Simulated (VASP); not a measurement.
# Si3Ge (P6/mmm) in VASP: notebook

Si3Ge is run at these levels: PBE; tasks: relaxation of cell and atoms, single point.

Everything below comes from runs of VASP 6.6.1. Logs are shortened: lines on timing, memory, paths and dates and some standing lists are left out, and cuts for length are marked.

### 1 The cell of the first run

Symmetry: P6/mmm, No. 191, hexagonal system. The conventional cell has a = 2.712 Å, b = 2.712 Å, c = 10.186 Å, α = 90.00°, β = 90.00°, γ = 120.00°. Si (site symmetry 6/mmm) has 8 Si at 2.55 to 2.71 Å within 3.4 Å. Within 3.4 Å of Si (site symmetry 6mm) lie 7 Si at 2.55 to 2.71 Å and 1 Ge at 2.55 Å. Within 3.4 Å of Ge (site symmetry 6/mmm) lie 2 Si at 2.55 Å and 6 Ge at 2.71 Å.

### 2 Relaxation of cell and atoms, PBE

File INCAR:

```
PREC = Accurate
ENCUT = 500
EDIFF = 1E-7
ISMEAR = 0
SIGMA = 0.1
LREAL = False
LASPH = True
NELM = 120
ALGO = Normal
ISIF = 3
LWAVE = False
LCHARG = False
GGA = PE
IBRION = 2
NSW = 90
EDIFFG = -0.04
GGA_COMPAT = False
NELMIN = 4
```

File KPOINTS:

```
Automatic mesh
0
Gamma
  6 6 2
```

File POSCAR:

```
Si3Ge
1.0
    2.7118090200      0.0000000000      0.0000000000
   -1.3559045100      2.3484955000      0.0000000000
    0.0000000000      0.0000000000     10.1861852600
Si Ge
3 1
Direct
    0.0000000000      0.0000000000      0.0000000000
    0.0000000000      0.0000000000      0.2500000000
    0.0000000000      0.0000000000      0.7500000000
    0.0000000000      0.0000000000      0.5000000000
```

Potentials or basis: VASP PAW PBE potentials, release 64 (Si, Ge_d).

Launch:

```
$ cat potpaw_PBE.64/Si/POTCAR potpaw_PBE.64/Ge_d/POTCAR > POTCAR
$ mpirun -np 1 vasp_std > vasp.out
```

OUTCAR:

```text
PREC = Accurate
   ENCUT = 500
   EDIFF = 1E-7
   ISMEAR = 0
   LREAL = False
   LASPH = True
   NELM = 120
   ISIF = 3
   GGA = PE
   IBRION = 2
   NSW = 90
   EDIFFG = -0.04
   NELMIN = 4

 ion  position               nearest neighbor table
   1  0.000  0.000  0.000-   2 2.55   3 2.55
   2  0.000  0.000  0.250-   1 2.55   4 2.55
   3  0.000  0.000  0.750-   1 2.55   4 2.55
   4  0.000  0.000  0.500-   2 2.55   3 2.55

  LATTYP: Found a hexagonal cell.
 ALAT       =     2.7118090200
 C/A-ratio  =     3.7562325314

  Lattice vectors:

 A1 = (   2.7118090200,   0.0000000000,   0.0000000000)
 A2 = (  -1.3559045100,   2.3484955000,   0.0000000000)
 A3 = (   0.0000000000,   0.0000000000,  10.1861852600)

Analysis of symmetry for initial positions (statically):
=====================================================================
 Subroutine PRICEL returns:
 Original cell was already a primitive cell.

 Routine SETGRP: Setting up the symmetry group for a
 hexagonal supercell.

 Subroutine GETGRP returns: Found 24 space group operations
 (whereof 24 operations were pure point group operations)
 out of a pool of 24 trial point group operations.

The static configuration has the point symmetry D_6h.

Analysis of symmetry for dynamics (positions and initial velocities):
=====================================================================
 Subroutine PRICEL returns:
 Original cell was already a primitive cell.

 Routine SETGRP: Setting up the symmetry group for a
 hexagonal supercell.

 Subroutine GETGRP returns: Found 24 space group operations
 (whereof 24 operations were pure point group operations)
 out of a pool of 24 trial point group operations.

The dynamic configuration has the point symmetry D_6h.

 Subroutine INISYM returns: Found 24 space group operations
 (whereof 24 operations are pure point group operations),
 and found     1 'primitive' translations

----------------------------------------------------------------------------------------

                                     Primitive cell

  volume of cell :      64.8725

  direct lattice vectors                    reciprocal lattice vectors
     2.711809020  0.000000000  0.000000000     0.368757531  0.212902260  0.000000000
    -1.355904510  2.348495500  0.000000000     0.000000000  0.425804520  0.000000000
     0.000000000  0.000000000 10.186185260     0.000000000  0.000000000  0.098172179

  length of vectors
     2.711809020  2.711809019 10.186185260     0.425804520  0.425804520  0.098172179

  position of ions in fractional coordinates (direct lattice)
     0.000000000  0.000000000  0.000000000
     0.000000000  0.000000000  0.250000000
     0.000000000  0.000000000  0.750000000
     0.000000000  0.000000000  0.500000000

  ion indices of the primitive-cell ions
   primitive index   ion index
                 1           1
                 2           2
                 3           3
                 4           4

----------------------------------------------------------------------------------------

 KPOINTS: Automatic mesh

Automatic generation of k-mesh.
 Grid dimensions read from file:
 generate k-points for:    6    6    2

 Generating k-lattice:

  Cartesian coordinates                     Fractional coordinates (reciprocal lattice)
     0.061459589  0.035483710  0.000000000     0.166666667 -0.000000000  0.000000000
     0.000000000  0.070967420  0.000000000     0.000000000  0.166666667  0.000000000
     0.000000000  0.000000000  0.049086089     0.000000000  0.000000000  0.500000000

  Length of vectors
     0.070967420  0.070967420  0.049086089

  Shift w.r.t. Gamma in fractional coordinates (k-lattice)
     0.000000000  0.000000000  0.000000000

 Subroutine IBZKPT returns following result:
 ===========================================

 Found     14 irreducible k-points:

 Following reciprocal coordinates:
            Coordinates               Weight
  0.000000  0.000000  0.000000      1.000000
  0.166667 -0.000000  0.000000      6.000000
  0.333333 -0.000000  0.000000      6.000000
  0.500000  0.000000  0.000000      3.000000
  0.166667  0.166667  0.000000      6.000000
  0.333333  0.166667  0.000000     12.000000
  0.333333  0.333333  0.000000      2.000000
  0.000000  0.000000  0.500000      1.000000
  0.166667 -0.000000  0.500000      6.000000
  0.333333 -0.000000  0.500000      6.000000
  0.500000  0.000000  0.500000      3.000000
  0.166667  0.166667  0.500000      6.000000
  0.333333  0.166667  0.500000     12.000000
  0.333333  0.333333  0.500000      2.000000
   k-points           NKPTS =     14   k-points in BZ     NKDIM =     14   number of bands    NBANDS=     17
   number of dos      NEDOS =    301   number of ions     NIONS =      4
   total plane-waves  NPLWV =  32000
   dimension x,y,z NGX =    20 NGY =   20 NGZ =   80
   dimension x,y,z NGXF=    40 NGYF=   40 NGZF=  160
   ions per type =               3   1
   NGX,Y,Z   is equivalent  to a cutoff of  12.26, 12.26, 13.06 a.u.
   NGXF,Y,Z  is equivalent  to a cutoff of  24.52, 24.52, 26.11 a.u.
 SYSTEM =  unknown system
   PREC   = accura    normal or accurate (medium, high low for compatibility)
   ISTART =      0    job   : 0-new  1-cont  2-samecut
   ICHARG =      2    charge: 1-file 2-atom 10-const
   ISPIN  =      1    spin polarized calculation?
   LNONCOLLINEAR =      F non collinear calculations
   LSORBIT =      F    spin-orbit coupling
   LASPH  =      T    aspherical Exc in radial PAW
   ENCUT  =  500.0 eV  36.75 Ry    6.06 a.u.   4.94  4.94 18.57*2*pi/ulx,y,z
   NELM   =    120;   NELMIN=  4; NELMDL= -5     # of ELM steps
   EDIFF  = 0.1E-06   stopping-criterion for ELM
   LREAL  =      F    real-space projection
   EDIFFG = -.4E-01   stopping-criterion for IOM
   NSW    =     90    number of steps for IOM
   IBRION =      2    ionic relax: 0-MD 1-quasi-New 2-CG
   NFREE  =      1    steps in history (QN), initial steepest desc. (CG)
   ISIF   =      3    stress and relaxation
   ISYM   =      2    0-nonsym 1-usesym 2-fastsym
   POTIM  = 0.5000    time-step for ionic-motion
   TEBEG  =    0.0;   TEEND  =   0.0 temperature during run
   PSTRESS=    0.0 pullay stress
   NELECT =      26.0000    total number of electrons
   NUPDOWN=      -1.0000    fix difference up-down
   EMIN   =  10.00;   EMAX   =-10.00  energy-range for DOS
   EFERMI =   0.00;   METHOD = LEGACY
   ISMEAR =     0;   SIGMA  =   0.10  broadening in eV -4-tet -1-fermi 0-gaus
   EFERMI_NEDOS =   21; number of points for ismear=-14 and -15
   IALGO  =     38    algorithm
   IMIX   =      4    mixing-type and parameters
     AMIX     =   0.40;   BMIX     =  1.00
     AMIX_MAG =   1.60;   BMIX_MAG =  1.00
  volume/ion in A,a.u.               =      16.22       109.45
  Fermi-wavevector in a.u.,A,eV,Ry     =   1.207014  2.280927 19.822109  1.456884
  Thomas-Fermi vector in A             =   2.342665
   LORBIT       =      0    0 simple, 1 ext, 2 COOP (PROOUT), +10 PAW based schemes
   GGA     = PE    functional components
   LHFCALC =     F    Hartree Fock is set to
   AEXX    =    0.0000 exact exchange contribution
   IVDW    =     0    specifies the selected vdW correction
   LEPSILON=     F    determine dielectric tensor
   LRPA    =     F    only Hartree local field effects (RPA)
 conjugate gradient relaxation of ions
 non-spin polarized calculation
 Gauss-broadening in eV      SIGMA  =   0.10
  energy-cutoff  :      500.00
  volume of cell :       64.87
 maximum number of plane-waves:      1695
 NGX is ok and might be reduce to    20
   NGX =  9   NGY =  9   NGZ = 37

--------------------------------------- Ionic step        1  -------------------------------------------

 number of electron      25.9999989 magnetization

 Free energy of the ion-electron system (eV)
  ---------------------------------------------------
  ext. energy  EPLUGINS =         0.00000000
  ---------------------------------------------------
  free energy    TOTEN  =       -19.10198987 eV

  energy without entropy =      -19.08184512  energy(sigma->0) =      -19.09191750

------------------------ aborting loop because EDIFF is reached ----------------------------------------

  FORCE on cell =-STRESS in cart. coord.  units (eV):
  Direction    XX          YY          ZZ          XY          YZ          ZX
  --------------------------------------------------------------------------------------
  -------------------------------------------------------------------------------------
  Total       -2.0684430     -2.0684430      3.5495467      0.0000000      0.0000000     -0.0000000
  in kB      -51.0850404    -51.0850403     87.6643616      0.0000000      0.0000000     -0.0000000
  external PRESSURE =      -4.8352397 kB  Pullay stress =       0.0000000 kB

 VOLUME and BASIS-vectors are now :
 -----------------------------------------------------------------------------
  energy-cutoff  :      500.00
  volume of cell :       64.87
      direct lattice vectors                 reciprocal lattice vectors
     2.711809020  0.000000000  0.000000000     0.368757531  0.212902260  0.000000000
    -1.355904510  2.348495500  0.000000000     0.000000000  0.425804520  0.000000000
     0.000000000  0.000000000 10.186185260     0.000000000  0.000000000  0.098172179
[... 191 lines left out ...]
 POSITION                                       TOTAL-FORCE (eV/Angst)
 -----------------------------------------------------------------------------------
      0.00000      0.00000     -0.00000         0.000000     -0.000000      0.000000
      2.65912     -0.00000      2.61335        -0.000000      0.000000     -0.121139
     -0.00000     -0.00000      8.11836        -0.000000     -0.000000      0.121139
     -0.00000     -0.00000      5.36586         0.000000     -0.000000      0.000000
 -----------------------------------------------------------------------------------
    total drift:                               -0.000000      0.000000     -0.000000

  FREE ENERGIE OF THE ION-ELECTRON SYSTEM (eV)
  ---------------------------------------------------
  free  energy   TOTEN  =       -19.3313032665 eV

  energy  without entropy=      -19.3200893126  energy(sigma->0) =      -19.32569629

--------------------------------------- Ionic step        7  -------------------------------------------

 number of electron      25.9999998 magnetization

 Free energy of the ion-electron system (eV)
  ---------------------------------------------------
  ext. energy  EPLUGINS =         0.00000000
  ---------------------------------------------------
  free energy    TOTEN  =       -19.33541385 eV

  energy without entropy =      -19.32478170  energy(sigma->0) =      -19.33009777

 E-fermi :   8.4122     XC(G=0): -10.9737

 val. band max:        8.3862394970   @ k =   0.1667   0.1667   0.0000
 cond. band min:       8.6685960503   @ k =   0.5000   0.0000   0.5000
 fundamental gap:      0.2823565532
 Fermi energy:         8.4122055452

 k-point     1 :       0.0000    0.0000    0.0000
  band No.  band energies     occupation
      1     -16.3007      2.00000
      2     -16.2881      2.00000
      3     -16.2881      2.00000
      4     -16.1090      2.00000
      5     -16.1090      2.00000
      6      -5.2883      2.00000
[... 9 lines left out ...]
     16      18.7870      0.00000
     17      19.7462      0.00000
[... 280 lines left out ...]
 POSITION                                       TOTAL-FORCE (eV/Angst)
 -----------------------------------------------------------------------------------
      0.00000      0.00000      0.00000         0.000000     -0.000000      0.000000
     -1.32625      2.29712      2.58267        -0.000000     -0.000000      0.024632
     -0.00000     -0.00000      8.10517         0.000000      0.000000     -0.024632
     -0.00000     -0.00000      5.34392         0.000000     -0.000000      0.000000
 -----------------------------------------------------------------------------------
    total drift:                               -0.000000      0.000000     -0.000000

  FREE ENERGIE OF THE ION-ELECTRON SYSTEM (eV)
  ---------------------------------------------------
  free  energy   TOTEN  =       -19.3354138466 eV

  energy  without entropy=      -19.3247817032  energy(sigma->0) =      -19.33009777

 reached required accuracy - stopping structural energy minimisation
```

Wall time 2.6 min (1 thread of Intel Xeon 8259CL, shared host); peak memory 0.18 GiB.

What came out:

```
Free energy                           : -19.3354 eV
Relaxed volume                        : 16.28 Å³/atom
Relaxed cell                          : a = 2.652 Å, b = 2.652 Å, c = 10.688 Å, α = 90.00°, β = 90.00°, γ = 120.00°
Space group after relaxing (to 0.1 Å) : P6/mmm (No. 191)
Energy gained by relaxing             : 58.4 meV/atom
Ionic steps                           : 7
Pressure after relaxing               : -0.1 GPa
Largest force after relaxing          : 0.025 eV/Å
```

Forces in eV/Å, atoms in the order of the input:
```
Si   0.000  0.000  0.000
Si   0.000  0.000  0.025
Si   0.000  0.000 -0.025
Ge   0.000  0.000  0.000
```

Stress tensor (GPa, compression positive):
```
-0.20  0.00  0.00
 0.00 -0.20  0.00
 0.00  0.00  0.15
```

The path:
```
step  energy change (eV)  largest force (eV/Å)  pressure (GPa)  volume (Å³)
   1              0.0000                0.6388           -0.48        64.87
   2             -0.2146                0.3308            0.55        64.32
   3             -0.2169                0.3038            0.69        64.26
   4             -0.2170                0.2938            0.75        64.24
   5             -0.2264                0.2073           -0.15        64.94
   6             -0.2293                0.1211           -1.05        65.72
   7             -0.2334                0.0246           -0.08        65.12
```

Final structure:
```yaml
crystal:
  lattice:
    - [2.65249, 0.00000, 0.00000]
    - [-1.32625, 2.29712, 0.00000]
    - [0.00000, 0.00000, 10.68784]
  atoms:
    - { symbol: Si, position: [0.00000, 0.00000, 0.00000] }
    - { symbol: Si, position: [0.00000, 0.00000, 0.24165] }
    - { symbol: Si, position: [0.00000, 0.00000, 0.75835] }
    - { symbol: Ge, position: [0.00000, 0.00000, 0.50000] }
```

Caveat: the k points lie up to 0.46 Å⁻¹ apart in the final cell; the highest band isn't always empty, so the run may have too few bands.

### 3 Single point, PBE

This run uses another cell than the first one, of 16.14 Å³/atom.

File INCAR:

```
SYSTEM = Si3Ge
PREC = Accurate ; ENCUT = 500
EDIFF = 1E-6 ; ISMEAR = 0
SIGMA = 0.1 ; LREAL = .False.
LASPH = .True. ; NELM = 120
ALGO = Normal ; ISIF = 2
LWAVE = .False. ; LCHARG = .True.
GGA = PE ; LELF = .True.
LVHAR = .True. ; NBANDS = 21
GGA_COMPAT = .False.
```

File KPOINTS:

```
regular mesh
0
Gamma
  18 18 6
  0 0 0
```

File POSCAR:

```
Si3Ge
1.0
    2.7103620577      0.0000000000      0.0000000000
   -1.3551810288      2.3472423954      0.0000000000
    0.0000000000      0.0000000000     10.1507152904
Si Ge
3 1
Direct
    0.0000000000      0.0000000000      0.0000000000
    0.0000000000      0.0000000000      0.2443051364
    0.0000000000      0.0000000000      0.7556948636
    0.0000000000      0.0000000000      0.5000000000
```

Potentials or basis: VASP PAW PBE potentials, release 64 (Si, Ge_d).

Launch:

```
$ cat potpaw_PBE.64/Si/POTCAR potpaw_PBE.64/Ge_d/POTCAR > POTCAR
$ mpirun -np 1 vasp_std > vasp.out
```

It took 4.8 min on 1 thread of Intel Xeon 8259CL, shared host; peak memory 0.3 GiB.

The run converged. Its results:

- Free energy: -19.4509 eV
- Pressure: -0.1 GPa
- Band gap on the k mesh: zero (bands 13 and 14 overlap by 10.39 eV)

Levels at points of the mesh, in eV from the Fermi level:
```
           k point  band 10  band 11  band 12  band 13  band 14  band 15  band 16  band 17
(0.00, 0.00, 0.00)    -6.70    -1.01    -0.86     7.51     8.08     9.28     9.28    10.36
(0.50, 0.00, 0.00)    -5.16    -5.02    -2.74    -2.44    -2.08     2.07     3.87     3.99
(0.00, 0.00, 0.50)    -4.61    -4.46     2.96     3.58     9.41     9.41     9.84     9.84
(0.50, 0.00, 0.50)    -4.91    -4.35    -3.86    -3.53     0.48     0.85     3.35     4.11
```

### 4 Relaxation of cell and atoms, PBE

This run uses another cell than the first one, of 16.47 Å³/atom.

File INCAR:

```
SYSTEM = Si3Ge
PREC = Accurate
ENCUT = 500
EDIFF = 1E-7
ISMEAR = 0
SIGMA = 0.1
LREAL = .False.
LASPH = .True.
NELM = 120
ALGO = Normal
ISIF = 3
LWAVE = .False.
LCHARG = .False.
GGA = PE
IBRION = 2
NSW = 100
EDIFFG = -0.01
GGA_COMPAT = .False.
NELMIN = 4
```

KPOINTS is that of step 3.

File POSCAR:

```
Si3Ge
1.0
    2.6638622772      0.0000000000      0.0000000000
   -1.3319311386      2.3069724042      0.0000000000
    0.0000000000      0.0000000000     10.7207339499
Si Ge
3 1
Direct
    0.0000000000      0.0000000000      0.0000000000
    0.0000000000      0.0000000000      0.2421998610
    0.0000000000      0.0000000000      0.7578001390
    0.0000000000      0.0000000000      0.5000000000
```

Launch:

```
$ cat potpaw_PBE.64/Si/POTCAR potpaw_PBE.64/Ge_d/POTCAR > POTCAR
$ mpirun -np 1 vasp_std > vasp.out
```

Wall time 29 min (1 thread of Intel Xeon 8259CL, shared host); peak memory 0.3 GiB.

It converged, with:

```yaml
Free_energy: -19.4506 eV
Relaxed_volume: 16.13 Å³/atom
Relaxed_cell: a = 2.710 Å, b = 2.710 Å, c = 10.148 Å, α = 90.00°, β = 90.00°, γ = 120.00°
Space_group_after_relaxing_to_0.1_Å: P6/mmm (No. 191)
Energy_gained_by_relaxing: 38.0 meV/atom
Ionic_steps: 9
Pressure_after_relaxing: 0.0 GPa
```

Step by step:
```csv
step,energy change (eV),largest force (eV/Å),pressure (GPa),volume (Å³)
1,0.0000,0.0861,-1.27,65.88
2,-0.1469,0.1957,0.16,64.54
3,-0.1470,0.1939,0.14,64.55
4,-0.1499,0.1214,-0.09,64.66
5,-0.1513,0.0223,-0.37,64.82
6,-0.1518,0.0072,0.14,64.41
7,-0.1519,0.0003,0.04,64.50
8,-0.1519,0.0005,0.01,64.51
9,-0.1519,0.0004,-0.01,64.53
```

Final structure:
```xyz
4
Lattice="2.7098 0.0000 0.0000 -1.3549 2.3467 0.0000 0.0000 0.0000 10.1484" Properties=species:S:1:pos:R:3 pbc="T T T"
Si    0.0000    0.0000    0.0000
Si    0.0000    0.0000    2.4792
Si    0.0000    0.0000    7.6692
Ge    0.0000    0.0000    5.0742
```

Levels at points of the mesh, in eV from the Fermi level:
```
           k point  band 10  band 11  band 12  band 13  band 14  band 15  band 16  band 17
(0.00, 0.00, 0.00)    -6.71    -1.01    -0.86     7.52     8.08     9.28     9.28    10.36
(0.50, 0.00, 0.00)    -5.17    -5.03    -2.74    -2.43    -2.08     2.07     3.87     3.99
(0.00, 0.00, 0.50)    -4.61    -4.46     2.96     3.58     9.41     9.41     9.84     9.84
(0.50, 0.00, 0.50)    -4.91    -4.35    -3.86    -3.53     0.48     0.85     3.35     4.11
```

Caveat: the highest band isn't always empty, so the run may have too few bands.

### 5 Summary

| task | cell | k mesh | pressure (GPa) | relaxed volume (Å³/atom) |
| --- | --- | --- | --- | --- |
| relaxation of cell and atoms | relaxed from a = 2.712, b = 2.712, c = 10.186 Å, angles 90.0, 90.0, 120.0°, 4 atoms, atomic positions A | 6 × 6 × 2 | -0.1 | 16.28 |
| single point | a = 2.710, b = 2.710, c = 10.151 Å, angles 90.0, 90.0, 120.0°, 4 atoms, atomic positions B | 18 × 18 × 6 | -0.1 | - |
| relaxation of cell and atoms | relaxed from a = 2.664, b = 2.664, c = 10.721 Å, angles 90.0, 90.0, 120.0°, 4 atoms, atomic positions C | 18 × 18 × 6 | 0.0 | 16.13 |

Alike in all rows: level PBE; potentials or basis VASP PAW PBE potentials, release 64 (Si, Ge_d); no spin polarisation; cutoff (eV) 500; smearing gaussian 0.1 eV.

Caveats: some runs use coarse meshes; the highest band isn't always empty, so the run may have too few bands (at least some runs).

Absolute energies hang on the potentials; compare differences alone.

Checking the settings:

The output of some of the VASP runs behind these results holds a warning:

```
Your highest band is occupied at some k-points! Unless you are
performing a calculation for an insulator or semiconductor, without
unoccupied bands, you have included TOO FEW BANDS!! Please increase
the parameter NBANDS in file INCAR to ensure that the highest band
is unoccupied at all k-points. It is always recommended to include
a few unoccupied bands to accelerate the convergence of
molecular-dynamics runs (even for insulators or semiconductors),
since the presence of unoccupied bands improves wavefunction
prediction and helps to suppress 'band-crossings'.
```

With so few bands the highest one wasn't always empty. A run without an empty band can't tell whether further states should be occupied, and if they should, its results are off.

The runs in the next table were repeated with the change shown and all else as before. The warning no longer appears. No other runs are compared here.

| run | change | quantity | first run | second run |
| --- | --- | --- | --- | --- |
| Si3Ge, PBE, 6×6×2 mesh | NBANDS default → 24 | energy per atom, σ → 0 (eV) | -4.8325 | -4.8389 |
| Si3Ge, PBE, 18×18×6 mesh | NBANDS default → 24 | energy per atom, σ → 0 (eV) | -4.8616 | -4.8617 |

As far as this setting goes, the second runs' values are the better ones. But at least one second run ends far from its input cell, whose plane waves it kept, so it should be relaxed again from there. The other settings and the input cells are as before, and weren't tested. What the text above works out from the first values needs another look.

All runs used VASP 6.6.1, the later ones in a build with local bug fixes. The second runs took 86 s to 21 min each on one core of an Intel Xeon, on a shared host.
